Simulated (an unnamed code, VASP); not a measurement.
# TiRe (Re-Ti stack, (100) layers): VASP beside the unnamed code, part 2 of 2

Wanted: the spread between two codes on one cell, functional and k mesh. Of the first pair: The structure shown is the start of the unnamed-code relaxation below; VASP solves that cell, so the two are compared at the walk's first step.

VASP 6.6.1 and the unnamed code.

So far. Step 4 (Differences): The forces differ by 16 meV/Å r.m.s., which is 1.2 % of the r.m.s. force of 1.342 eV/Å (both taken over all components). Where the cell holds vacuum, a pressure given here is an average over it and none of the material. Step 5 (unnamed code: relaxation, PBEsol): This is the run of step 2 again, met here at its other cell.

## 6. VASP: single point, PBEsol, relaxed cell, pair 2

Level of this step: PBEsol; plane waves and PAW (Re, Ti_sv) (VASP).

The same cell, functional, mesh and smearing now go to VASP, with its own data sets.

Input file INCAR:

```
SYSTEM = TiRe
PREC = Accurate
ENCUT = 520
EDIFF = 1E-06
NELM = 120
ISMEAR = 0
SIGMA = 0.1
LREAL = .FALSE.
ALGO = Normal
GGA = PS
NBANDS = 15
LASPH = .TRUE.
LORBIT = 11
LWAVE = .FALSE.
LCHARG = .FALSE.
ISIF = 2
LDIPOL = .TRUE.
IDIPOL = 3
DIPOL = 0.5 0.5 0.234
LVHAR = .TRUE.
GGA_COMPAT = .FALSE.
NELMDL = -8
KPAR = 2
```

Input file POSCAR:

```
TiRe
1.0
    2.7958378058      0.0000000000      0.0000000000
    0.0000000000      2.7958378058      0.0000000000
    0.0000000000      0.0000000000     27.9332573082
Re Ti
1 1
Direct
    0.0000000000      0.0000000000      0.2053042936
    0.5000000000      0.5000000000      0.2624760965
```

Input file KPOINTS:

```
Automatic mesh
0
Gamma
6 6 1
0 0 0
```

PAW data sets: Re and Ti_sv (PBE family, release 64).

Launch:

```console
> mpirun -np 2 vasp_std
```

Numbers of over 12 decimals in the logs are rounded to 6 here.

What it wrote:

```text
[banner, memory and clock lines left out]
running    2 mpi-ranks, on    1 nodes
[...]
[... a notice as in an earlier step ...]

 LDA part: xc-table for (Slater+PW92), standard interpolation
 POSCAR, INCAR and KPOINTS ok, starting setup
[...]
entering main loop
       N       E                     dE             d eps       ncg     rms          rms(c)
DAV:   1     0.114242239530E+03    0.11424E+03   -0.87954E+03   474   0.979E+02
DAV:   2    -0.470831984385E+01   -0.11895E+03   -0.11335E+03   467   0.282E+02
DAV:   3    -0.201742619945E+02   -0.15466E+02   -0.15141E+02   551   0.891E+01
DAV:   4    -0.214611990186E+02   -0.12869E+01   -0.12841E+01   357   0.242E+01
[...]
DAV:  31    -0.189910597756E+02   -0.10928E-05   -0.27708E-07   220   0.100E-02    0.421E-03
DAV:  32    -0.189910608777E+02   -0.11020E-05   -0.27876E-07   199   0.151E-02    0.156E-03
DAV:  33    -0.189910614827E+02   -0.60505E-06   -0.12925E-07   206   0.741E-03
   1 F= -.18991061E+02 E0= -.18986050E+02  d E =-.100237E-01
```

Hardware: 2 MPI ranks of Intel Xeon 6975P-C (Granite Rapids), shared host.

From OUTCAR (step 6):

```text
  Total        0.0180546      0.0180546     -0.0103039      0.0000000      0.0000000      0.0000000
  in kB        0.1324807      0.1324807     -0.0756078      0.0000000      0.0000000      0.0000000
  external PRESSURE =       0.0631179 kB  Pullay stress =       0.0000000 kB

 POSITION                                       TOTAL-FORCE (eV/Angst)
 -----------------------------------------------------------------------------------
      0.00000      0.00000      5.73482         0.000000      0.000000     -0.005197
      1.39792      1.39792      7.33181         0.000000     -0.000000      0.005197
 -----------------------------------------------------------------------------------
    total drift:                                0.000000      0.000000     -0.000335

  FREE ENERGIE OF THE ION-ELECTRON SYSTEM (eV)
  ---------------------------------------------------
  free  energy   TOTEN  =       -18.9910614827 eV

  energy  without entropy=      -18.9810377359  energy(sigma->0) =      -18.98604961

[... 1 part as in an earlier step ...]

[... 2 further parts left out ...]
[key lines of the parts left out:]
E-fermi :  -2.4645
```

The run ends at a pressure of 0.01 GPa, with forces up to 0.0052 eV/Å.

## 7. Side by side

What differs besides the data sets and the points named for the pairs above, as far as they apply: the data sets hold 27 valence electrons in the unnamed code (on its PAW soft_1 files) and 19 in VASP. Total energies have different zeros and are not compared.

The largest component of a force difference here is 17 meV/Å. Where the cell holds vacuum, a pressure given here is an average over it and none of the material.

## 8. The unnamed code: relaxation, PBEsol

The two programs are compared at the cell with which this relaxation starts, whose forces are those of its first step.

The structure compared here is the start of the unnamed-code relaxation; VASP solves that cell, so the two are compared at the walk's first step.

Input file input.yaml:

```yaml
crystal:
  lattice:
    - [2.7958378058, 0.0, 0.0]
    - [0.0, 2.7958378058, 0.0]
    - [0.0, 0.0, 27.9332573082]
  atoms:
    - { symbol: Re, position: [0.0, 0.0, 0.2053042936] }
    - { symbol: Ti, position: [0.5, 0.5, 0.2624760965] }
  periodic: [true, true, false]
kpoints:
  mp_grid: { grid: [10, 10, 1] }
hamiltonian:
  xc: pbesol
  pseudopotentials: { kind: paw, paw: { folder: soft_1 }, xc_functional: pbe }
scf:
  occupations: { method: gaussian, width: 0.1 }
output:
  forces: true
  stress: true
  eigenvalues: true
relax:
  adjacent_minimum: "off"
  f_tol: 0.005
  max_steps: 80
  cell: { stress_2d_tol: 0.02 }
```

Launch:

```console
> dft run input.yaml --threads 4 --pin off --max-ram 12288MiB --backend cpu --events-out ev --progress --plain --runs-dir out
```

What it wrote:

```text
[...]
Crystal: 2 atoms, lattice volume = 218.346 Å³
Basis set: ecut = 420 eV, 4321 PW (Γ), exchange–correlation on 40×40×384 points (8 copies of the dense FFT grid, shifted against one another)
Bands: 18, of which v1, the nominal top of the filled ones, is band 14 counted from 1 (13 counted from 0)
Symmetry: 8 space group operations
[...]
k-points: 21 of 100
[...]
k-point 20: bands = [... 10 lower, -8.2714, -8.1669, -3.8316, -3.8316, -3.2740, -2.0599, 0.9025, 1.9536]
--- Relaxed structure (7 steps of the walk, 7 accepted, 1 SCFs on fresh bases) ---
[...]
cell:  # Å, volume = 178.5868 Å³
    - [2.528505, 0.0, 0]
    - [0.0, 2.528505, 0.0]
    - [0, 0.0, 27.9332573082]
  atoms:
    - { symbol: Re, position: [0, 0.0, 0.195040] }
    - { symbol: Ti, position: [0.5, 0.5, 0.272740] }
[key lines of the parts left out:]
SCF converged after 10 iterations
Free energy (F): -13209.921059 eV
Fermi energy:    -4.729520 eV
P = ½ c Tr σ = -0.0074 N/m
```

Wall time 25 s (4 threads of Arm Neoverse V1, shared host); peak memory 0.51 GiB.

## 9. VASP: single point, PBEsol, start cell, pair 3

The same cell, functional, mesh and smearing now go to VASP, with its own data sets.

INCAR is that of step 6.

Input file POSCAR:

```
TiRe
1.0
    2.7958380000      0.0000000000      0.0000000000
    0.0000000000      2.7958380000      0.0000000000
    0.0000000000      0.0000000000     27.9332570000
Re Ti
1 1
Direct
    0.0000000000      0.0000000000      0.2053043081
    0.5000000000      0.5000000000      0.2624760872
```

Input file KPOINTS:

```
Automatic mesh
0
Gamma
10 10 1
0 0 0
```

Launch:

```console
> mpirun -np 2 vasp_std
```

What it wrote:

```text
[... set-up lines as in an earlier step ...]
 entering main loop
       N       E                     dE             d eps       ncg     rms          rms(c)
DAV:   1     0.112397657022E+03    0.11240E+03   -0.88952E+03   993   0.985E+02
DAV:   2    -0.605991401338E+01   -0.11846E+03   -0.11365E+03   996   0.280E+02
DAV:   3    -0.202322332034E+02   -0.14172E+02   -0.13894E+02  1161   0.854E+01
DAV:   4    -0.214692388832E+02   -0.12370E+01   -0.12341E+01   752   0.236E+01
[...]
DAV:  30    -0.189991052053E+02   -0.48931E-05   -0.10847E-06   603   0.113E-02    0.273E-03
DAV:  31    -0.189991083251E+02   -0.31198E-05   -0.28009E-07   523   0.121E-02    0.195E-03
DAV:  32    -0.189991092539E+02   -0.92876E-06   -0.11625E-07   420   0.473E-03
   1 F= -.18999109E+02 E0= -.18993321E+02  d E =-.115758E-01
```

Hardware: 2 MPI ranks of Intel Xeon 6975P-C (Granite Rapids), shared host.

OUTCAR, selected parts (step 9):

```text
  Total       -0.0735236     -0.0735236      0.2986927      0.0000000      0.0000000      0.0000000
  in kB       -0.5395005     -0.5395005      2.1917425      0.0000000      0.0000000      0.0000000
  external PRESSURE =       0.3709138 kB  Pullay stress =       0.0000000 kB

 POSITION                                       TOTAL-FORCE (eV/Angst)
 -----------------------------------------------------------------------------------
      0.00000      0.00000      5.73482         0.000000      0.000000     -0.199579
      1.39792      1.39792      7.33181        -0.000000      0.000000      0.199579
 -----------------------------------------------------------------------------------
    total drift:                                0.000000     -0.000000      0.000183

  FREE ENERGIE OF THE ION-ELECTRON SYSTEM (eV)
  ---------------------------------------------------
  free  energy   TOTEN  =       -18.9991092539 eV

  energy  without entropy=      -18.9875334053  energy(sigma->0) =      -18.99332133

[... 3 further parts left out ...]
[key lines of the parts left out:]
E-fermi :  -2.4124
```

The run ends at a pressure of 0.04 GPa, with forces up to 0.20 eV/Å.

## 10. Comparison

What differs besides the data sets and the points named for the pairs above, as far as they apply: the data sets hold 27 valence electrons in the unnamed code (on its PAW soft_1 files) and 19 in VASP. Total energies have different zeros and are not compared.

Forces (eV/Å; atoms numbered as in POSCAR):

```
atom       unnamed x, y, z          VASP x, y, z
 Re1  0.000, 0.000, -0.217  0.000, 0.000, -0.200
 Ti2   0.000, 0.000, 0.217   0.000, 0.000, 0.200
```

The forces differ by 10.0 meV/Å r.m.s., which is 8.7 % of the r.m.s. force of 0.115 eV/Å (both taken over all components). Where the cell holds vacuum, a pressure given here is an average over it and none of the material.

## 11. What came out

* r.m.s. force difference (single point, PBEsol, start cell, pair 1): 1.2 % of the r.m.s. force
* r.m.s. force difference (single point, PBEsol, relaxed cell, pair 2): 10.0 meV/Å
* r.m.s. force difference (single point, PBEsol, start cell, pair 3): 10.0 meV/Å

**Reading.** The r.m.s. force difference is 10.0 meV/Å (single point, PBEsol, start cell, pair 3), within the 12 meV/Å picked in this series as the mark of a large difference. The data sets hold unlike numbers of valence electrons (27 in the unnamed code and 19 in VASP), so part of the differences may come from the potentials. 3 further pairs of this series are not shown here. Such differences can come from data sets, numerical settings and the points named under the comparisons, not from the functional's error against experiment.

[Lines on the potential files, build, host, timing and source positions are cut from VASP's logs without a mark.]

[Logs are printed without paths, hosts, clocks, repeated set-up lines and the standing remarks that a program may print on its own settings, such as how far it seeks lower states.]

[Hosts, paths, dates, database ids (printed as entryN), source tags and the programs' standing remarks are cut or masked in the printed files.]
